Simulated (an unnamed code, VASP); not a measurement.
# Cross-check of ZrSe2 between VASP and the unnamed code, part 3 of 3

Aim: how closely do two programs agree when they are given the same cell, functional and k mesh? The cell is taken from a series of VASP runs on this material, whose earlier steps may have relaxed, scaled or displaced it; both programs get it as it stands.

VASP 6.6.1 and the unnamed code.

So far: Starting point; VASP: zone-centre phonons, PBE.

**3. The unnamed code: zone-centre phonons, PBE**

Level of this step: the unnamed code beside VASP: Kohn-Sham DFT, plane waves, PBE (unnamed code).

The unnamed code runs on its default PAW (the set named soft_2) files.

The same cell, functional and mesh now go to the unnamed code, which takes its cutoff from its data sets.

Contents of input.yaml:

```yaml
crystal:
  lattice:
    - [3.798, 0.0, 0.0]
    - [-1.899, 3.289164, 0.0]
    - [0.0, 0.0, 6.192]
  atoms:
    - { symbol: Zr, position: [0.0, 0.0, 0.0] }
    - { symbol: Se, position: [0.333333, 0.666667, 0.2546983659] }
    - { symbol: Se, position: [0.666667, 0.333333, 0.7453016341] }
hamiltonian:
  xc: pbe
  pseudopotentials: { kind: paw }
kpoints:
  mp_grid: { grid: [12, 12, 6] }
scf:
  occupations: { method: fixed }
phonons:
  method: dfpt
  qpoints: [[0, 0, 0]]
  dielectric: true
  rigid_motions: translations
```

Launch:

```console
$ dft run input.yaml --threads 4 --pin off --max-ram 9216MiB --backend cpu --events-out ev --progress --plain --runs-dir out
```

Numbers of over 12 decimals in the logs are rounded to 6 here.

What it wrote:

```text
Warning: the atoms were moved onto the symmetric positions of the space group found under crystal.symmetry.tolerance 1.0e-5 (fractional; no operation is sought that the atoms, as they stand in a round, miss by more than twice it, and no atom is moved by as much as it), and the run uses the moved positions. Before a round's move an operation carried an atom to 3.80e-6 Å from where it should land, the largest such dist [...]
Engine: dft, x86_64-unknown-linux-gnu
Pseudopotentials: kind: paw
Pseudopotential: Zr, paw, valence charge 12, recommended cutoff 420 eV (normal), Zr.paw
Pseudopotential: Se, paw, valence charge 16, recommended cutoff 420 eV (normal), Se.paw
Functional definition: PBE
  parameter kappa = 0.804
  parameter beta = 0.066725
  exchange = pbe_x(kappa = kappa, mu = beta*pi^2/3)
  correlation = pbe_c(beta = beta)
Crystal: 3 atoms, lattice volume = 77.352 Å³
Basis set: ecut = 420 eV, 1521 PW (Γ), exchange–correlation on 54×54×90 points (8 copies of the dense FFT grid, shifted against one another)
Bands: 27, of which v1, the nominal top of the filled ones, is band 22 counted from 1 (21 counted from 0)
Symmetry: 12 space group operations
k-points: 242 of 864 (irreducible under 2 space group operations, time reversal used)
Non-local potential: Zr, projectors of the file, l = 0: 3, l = 1: 2, l = 2: 2, l = 3: 2
Non-local potential: Se, projectors of the file, l = 0: 2, l = 1: 2, l = 2: 3, l = 3: 1
PAW form: soft (Blöchl's): semilocal exchange-correlation on the pseudo side does not see the compensation charge
PAW one-centre angular grid: Zr, 590 points (default); XC on 64 Gauss nodes
PAW one-centre angular grid: Se, 590 points (default); XC on 64 Gauss nodes
Initial density: superposition of atomic densities (neutral atoms: chi_scale 0, normalization atom), corrected by the library's trained network
Initial wavefunctions: pseudopotential atomic-orbital guess
Functional: x = pbe(κ = 0.804, μ = 0.219515), c = pbe(β = 0.066725)
SCF iter   1: F=—  HF=-15126.049193 eV  |F-HF|=—  |Δ(HF+E_count)|=         —  Δρ=1.11e-3  dr2=5.90e-4  ethr=1.77e-3  ⟨swp⟩=4.0  Hψ=23413  notcnv=0  defer=344
preconditioner: auto → Resta (q_TF=auto, 2.483 Å⁻¹)  ε∞=5.7  [insulator: Δε(μ)=0.309 eV  Ē_g=7.831 eV  n_scr=22 (ndim 8)  ℏωp=16.9 eV  f_vac=0.059  ε∞_Penn≈5.7]
SCF iter   2: F=—  HF=-15126.049090 eV  |F-HF|=—  |Δ(HF+E_count)|=   1.03e-4  Δρ=6.16e-4  dr2=1.71e-4  ethr=1.34e-6  ⟨swp⟩=2.0  Hψ=14272  notcnv=0  defer=722
SCF iter   3: F=—  HF=-15126.049283 eV  |F-HF|=—  |Δ(HF+E_count)|=   1.93e-4  Δρ=1.68e-4  dr2=4.58e-5  ethr=3.88e-7  ⟨swp⟩=2.0  Hψ=11816  notcnv=0  defer=698
SCF iter   4: F=—  HF=-15126.049272 eV  |F-HF|=—  |Δ(HF+E_count)|=   1.12e-5  Δρ=7.58e-5  dr2=4.34e-6  ethr=1.04e-7  ⟨swp⟩=2.0  Hψ=11374  notcnv=0  defer=250
SCF iter   5: F=—  HF=-15126.049275 eV  |F-HF|=—  |Δ(HF+E_count)|=   3.14e-6  Δρ=2.28e-5  dr2=3.92e-7  ethr=9.86e-9  ⟨swp⟩=2.0  Hψ=11374  notcnv=0  defer=242
SCF iter   6: F=—  HF=-15126.049275 eV  |F-HF|=—  |Δ(HF+E_count)|=   3.98e-7  Δρ=1.23e-5  dr2=1.30e-7  ethr=8.92e-10  ⟨swp⟩=2.0  Hψ=11374  notcnv=0  defer=242
SCF iter   7: F=—  HF=-15126.049275 eV  |F-HF|=—  |Δ(HF+E_count)|=   3.64e-9  Δρ=3.29e-6  dr2=8.44e-9  ethr=2.95e-10  ⟨swp⟩=2.0  Hψ=11374  notcnv=0  defer=242
SCF iter   8: F=—  HF=-15126.049275 eV  |F-HF|=—  |Δ(HF+E_count)|=   1.17e-8  Δρ=7.91e-7  dr2=3.71e-10  ethr=1.92e-11  ⟨swp⟩=2.0  Hψ=8228  notcnv=0  defer=242
SCF iter   9: F=-15126.049275 eV  HF=-15126.049275 eV  |F-HF|=4.00e-11  |Δ(HF+E_count)|=  5.48e-10  Δρ=1.61e-7  dr2=2.28e-11  ethr=1.00e-12  ⟨swp⟩=11.0  Hψ=38629  notcnv=0
SCF 1 converged in 9 iterations: F = -15126.049275 eV  dr2 = 2.28e-11
  greatest PAW one-centre occupation: 1.000 electrons in one spin orbital (limit 2), on the Se atom at site 2 (counted from 0), in its partial waves of l = 2
NSCF: frozen V_eff on 57 k-points
DFPT response loops at Γ: preconditioner auto → Resta (q_TF=auto, 2.483 Å⁻¹)  ε∞=14.1 (no band partly filled); β = 1.00, the filter's whole step (`scf.mixing.beta` (0.50) is not read by the response loops at its default; to damp them type it under 1.00, their step now; it binds the ground state too); Broyden in place of MSR1
── the response to a field inside a basis, on 14×14×8 k-points: an SCF that follows is theirs, and a resumed run solves both again ──
Bands: 23, of which v1, the nominal top of the filled ones, is band 22 counted from 1 (21 counted from 0)
k-points: 420 of 1568 (irreducible under 4 space group operations)
Initial density: handed on by an earlier stage of this run
Initial wavefunctions: pseudopotential atomic-orbital guess (no wavefunctions were taken with the density)
Eigensolver: Dense (420 Hₖ)
SCF iter   1: F=—  HF=-15126.043486 eV  |F-HF|=—  |Δ(HF+E_count)|=         —  Δρ=7.25e-5  dr2=1.81e-6  ethr=1.00e-1
preconditioner: auto → Resta (q_TF=auto, 2.483 Å⁻¹)  ε∞=8.9  [insulator: Δε(μ)=0.398 eV  Ē_g=6.017 eV  n_scr=22 (ndim 8)  ℏωp=16.9 eV  f_vac=0.059  ε∞_Penn≈8.9]
SCF iter   2: F=—  HF=-15126.043488 eV  |F-HF|=—  |Δ(HF+E_count)|=   1.90e-6  Δρ=3.80e-5  dr2=3.33e-7  ethr=4.10e-9
SCF iter   3: F=-15126.043489 eV  HF=-15126.043489 eV  |F-HF|=1.86e-7  |Δ(HF+E_count)|=   9.16e-7  Δρ=1.66e-5  dr2=8.11e-8  ethr=7.57e-10
SCF 1 converged in 3 iterations: F = -15126.043489 eV  dr2 = 8.11e-8
  greatest PAW one-centre occupation: 1.000 electrons in one spin orbital (limit 2), on the Se atom at site 1 (counted from 0), in its partial waves of l = 2
DFPT response loops at Γ: preconditioner auto → Resta (q_TF=auto, 2.483 Å⁻¹)  ε∞=12.3 (no band partly filled); β = 1.00, the filter's whole step (`scf.mixing.beta` (0.50) is not read by the response loops at its default; to damp them type it under 1.00, their step now; it binds the ground state too); Broyden in place of MSR1
WARN: field response: inside a basis, on 14×14×8 points, no mesh in reach settles it: take ε∞, Z* and everything formed from them with what they may err, as stated (eps_inf_uncertainty, zstar_uncertainty_e), and compare with field_mesh: kpoints on a denser kpoints.mp_grid
WARN: field response: ε∞ stands inside a basis, on 14×14×8 points; the force constants stand on the 12×12×6 k-mesh, whose period is 12.77 times the interband length at k = (0.0000, 0.0000, 0.0000), direct gap 1.048 eV, under 14: take them and everything formed from them as unconverged, and compare with a denser kpoints.mp_grid
SCF converged after 9 iterations
Free energy (F): -15126.049275 eV
Harris-Foulkes:  -15126.049275 eV  (|F-HF|=4.00e-11)
Internal energy: -15126.049275 eV  (E = F + TS)
E sigma→0 (E₀):  -15126.049275 eV
Fermi energy:    8.740677 eV
--- Per-component energies (eV) ---
  E_band       = -897.182537
  E_kinetic    = 569.604291
  E_local      = -5842.237494  (includes V_loc(G=0)·N_el)
  E_nonlocal   = -1113.995884
  E_hartree    = 2759.131224
  E_xc         = -370.972590
  E_vxc        = -388.367195  (∫ρ·V_xc dr)
  E_paw        = -6775.331095  (= ΣΔE_a)
  E_vpaw       = 359.552600  (= ΣTr[D̂ρ^β])
  E_aug_tail   = -0.001164  (compensation charges beyond the density's cutoff)
  E_ewald      = -4352.246563
  E_smearing   = -0.000000  (= −TS)
  E_closure    = -0.000000  (closes the sum)
  Σ components = -15126.049275   (vs F -15126.049275, Δ=0.00e0)
--- Band table (eV; the first three rows and the last of 242) ---
  k-point 0: bands = [... 18 lower, 6.0990, 8.6892, 8.6892, 8.7407, 9.7888, 9.7888, 10.2191, 12.9113, ... 1 higher]
  k-point 1: bands = [... 18 lower, 6.1119, 8.1840, 8.6418, 8.6418, 9.7819, 9.7819, 10.4092, 13.0107, ... 1 higher]
  k-point 2: bands = [... 18 lower, 6.1387, 7.2058, 8.5496, 8.5496, 9.7675, 9.7675, 10.5699, 13.2172, ... 1 higher]
  k-point 241: bands = [... 18 lower, 6.1556, 6.2724, 6.7086, 7.1574, 10.2938, 10.5178, 11.4153, 12.8450, ... 1 higher]
--- Phonons (Γ-DFPT): 4 representative perturbations + reference, on 242 of 864 k-points (Σ response iterations 12) ---
  k mesh reduced under 2 symmetry operations, with k and −k counted as one. Each operation leaves every solved perturbation unchanged. A smaller set is not considered because the run solves the response to a homogeneous field
  ASR residual: 1.332e-4 → 0.000e0 eV/Å²; symmetrization residual: 2.503e-5 eV/Å²
  ASR residual per site (eV/Å²): 1.33e-4 7.69e-5 7.69e-5
  Γ frequencies (cm⁻¹): 0.00 0.00 0.00 102.05 102.05 141.50 141.50 186.75 238.83
  ε∞ (high-frequency dielectric tensor):
       15.729395     0.000000     0.000000
        0.000000    15.729395    -0.000000
        0.000000     0.000000     7.539909
  ε⁰ (static dielectric tensor: ions relaxed, cell fixed):
       75.335801     0.000000     0.000000
        0.000000    75.335801     0.000000
        0.000000     0.000000     8.269207
  ε⁰ − ε∞ (ionic part):
       59.606406     0.000000     0.000000
        0.000000    59.606406     0.000000
        0.000000     0.000000     0.729298
  softest optical mode at Γ: 102.05 cm⁻¹; the repairs (sum rule, projections) moved no ω² at Γ by more than (1.08 cm⁻¹)²
  Born effective charges Z* (e; rows j = field, columns β = displacement):
    site 0:
         7.51188   -0.00000    0.00000
        -0.00000    7.51188    0.00000
         0.00000    0.00000    1.94453
    site 1:
        -3.75594   -0.00000   -0.00000
         0.00000   -3.75594   -0.00000
        -0.00000   -0.00000   -0.97227
    site 2:
        -3.75594    0.00000   -0.00000
        -0.00000   -3.75594    0.00000
        -0.00000   -0.00000   -0.97227
  Z* charge neutrality: 3.746e-3 e pre-enforcement
  solved inside a basis spanned on kpoints, on 14×14×8 k-points, which do not settle them: ε∞ is read to err by 1.3e-1, Z* by 8.7e-2 e (field_mesh: kpoints solves on kpoints); Z* is corrected for what the basis lacks
  optical modes at Γ without the LO–TO term, one row a degenerate level:
      ω (cm⁻¹)  modes    IR ((D/Å)²/amu)
        102.05      2            45.0275
        141.50      2             0.0000
        186.75      1             0.0000
        238.83      1             1.5086
  optical modes at Γ + LO–TO along q̂ = [1.0000, 0.0000, 0.0000]:
      ω (cm⁻¹)  modes    IR ((D/Å)²/amu)
        102.05      1            22.5137
        141.50      2             0.0000
[...]
optical modes at Γ + LO–TO along q̂ = [0.0000, 1.0000, 0.0000]:
      ω (cm⁻¹)  modes    IR ((D/Å)²/amu)
[...]
141.50      2             0.0000
        186.75      1             0.0000
        223.34      1            22.5137
        238.83      1             1.5086
  optical modes at Γ + LO–TO along q̂ = [0.0000, 0.0000, 1.0000]:
      ω (cm⁻¹)  modes    IR ((D/Å)²/amu)
        102.05      2            45.0275
        141.50      2             0.0000
        186.75      1             0.0000
        250.11      1             1.5086
--- Phonons (arbitrary-q DFPT): 1 explicit q-point ---
  q = [0, 0, 0] (of the zone-centre solve; hermiticity 2.06e-6, symmetrization 1.06e-6): -0.00 -0.00 0.00 102.05 102.05 141.50 141.50 186.75 238.83
  sum rule: each row above includes the acoustic sum rule's correction from the zone centre's row sums; it moved no ω² by more than (0.63 cm⁻¹)²
```

Elapsed: 2.1 min, on 4 threads of AMD EPYC 9B14 (Zen 4), shared host; peak memory 2.6 GiB; 7.6 min of CPU time.

Reading the cycles: dr2 is the Hartree energy of the density residual (eV), the measure of convergence; HF is the Harris–Foulkes estimate of the energy, which meets the free energy F at convergence.

**4. Side by side**

Known differences besides the potentials themselves: the data sets hold 44 valence electrons in the unnamed code (default PAW (the set named soft_2) files) and 24 in VASP; the cutoff is 420 eV in the unnamed code and 400 eV in VASP. Total energies have different zeros and are not compared.

Both answers:

```csv
quantity,unnamed code,VASP,difference
ε∞ xx,15.73,16.38,-3.99 %
ε∞ yy,15.73,16.38,-3.99 %
ε∞ zz,7.54,7.61,-0.91 %
Born charge of Zr1 (mean of the diagonal) (e),5.66,5.75,-0.10
Born charge of Se2 (mean of the diagonal) (e),-2.83,-2.88,+0.05
optical mode 1 to 2 (cm⁻¹),102.0,104.0,-1.91 %
optical mode 3 to 4 (cm⁻¹),141.5,142.0,-0.36 %
optical mode 5 (cm⁻¹),186.8,187.1,-0.18 %
optical mode 6 (cm⁻¹),238.8,239.5,-0.30 %
```

Modes are paired by rising frequency and degeneracy, not by their patterns, so a pair may still set unlike modes beside each other.

**5. Results**

- r.m.s. difference of the optical zone-centre modes, each program's sorted by frequency (zone-centre phonons, PBE): 1.2 cm⁻¹
- difference in ε∞ xx (zone-centre phonons, PBE): -4.0 %

What this shows: The r.m.s. difference of the optical zone-centre modes, each program's sorted by frequency is 1.2 cm⁻¹ (zone-centre phonons, PBE). Among the rows given in per cent, the largest difference of the zone-centre phonons, PBE pair is in ε∞ xx, -4.0 %; the dielectric tensor converges slowly with the mesh, which the unnamed code refines and VASP takes as typed. How closely two codes agree says nothing of how well the functional describes the real material.

**Going back: too coarse a k mesh for the dielectric tensor**

The run discussed here is from an earlier part, so its input isn't shown above.

The dielectric tensor of VASP's phonon run of ZrSe2 at PBE comes from a 12×12×6 mesh. It converges far more slowly with the k mesh than the energy does, because the transitions with the least energy weigh most and often lie in a small part of the zone. VASP doesn't warn of that, so only denser meshes can show it.

The rerun has a denser mesh (without the modes, to save time). Changes to INCAR:

```diff
-KPAR = 4
+KPAR = 16
-IBRION = 8
```

KPOINTS:

```
Automatic mesh
0
Gamma
24 24 12
0 0 0
```

KPAR shares the k points among the ranks. Before and after:

| run | k mesh | ε∞ xx | ε∞ zz |
| --- | --- | --- | --- |
| first run | 12×12×6 | 16.382 | 7.609 |
| the same again | 12×12×6 | 16.382 | 7.609 |
| test | 18×18×9 | 15.851 | 7.571 |
| rerun | 24×24×12 | 15.805 | 7.568 |

The last two rows agree within 0.046 in ε∞, so these results are converged in this setting to about that. The first run was on 4 MPI ranks of Intel Xeon 6975P-C (Granite Rapids), shared host. The new runs used another build of VASP 6.6.1, on 16 MPI ranks of AMD EPYC (Zen 4) in a virtual machine, shared host.

ε∞ xx goes from 16.382 to 15.805 (-3.5 %). The new values replace the first ones. The other numbers above are still those of the first settings.

Beside the unnamed code, whose run is unchanged and keeps its own mesh (differences are the unnamed code less VASP):

| quantity | unnamed code | VASP, first | VASP, rerun | difference, first | difference, rerun |
| --- | --- | --- | --- | --- | --- |
| ε∞ xx | 15.729 | 16.382 | 15.805 | -0.653 | -0.076 |
| ε∞ zz | 7.540 | 7.609 | 7.568 | -0.069 | -0.028 |
| mean Born charge of the first Zr (e) | 5.656 | 5.751 | 5.674 | -0.095 | -0.018 |
| mean Born charge of the first Se (e) | -2.828 | -2.876 | -2.837 | +0.048 | +0.009 |

The rerun lies closer to the unnamed code in every row, so VASP's set-up was at least part of the first difference there.

[Lines on the potential files, build, host, timing and source positions are cut from VASP's logs without a mark.]

[Logs are printed without paths, hosts, clocks, repeated set-up lines and the standing remarks that a program may print on its own settings, such as how far it seeks lower states.]

[Hosts, paths, dates, database ids (printed as entryN), source tags and the programs' standing remarks are cut or masked in the printed files.]
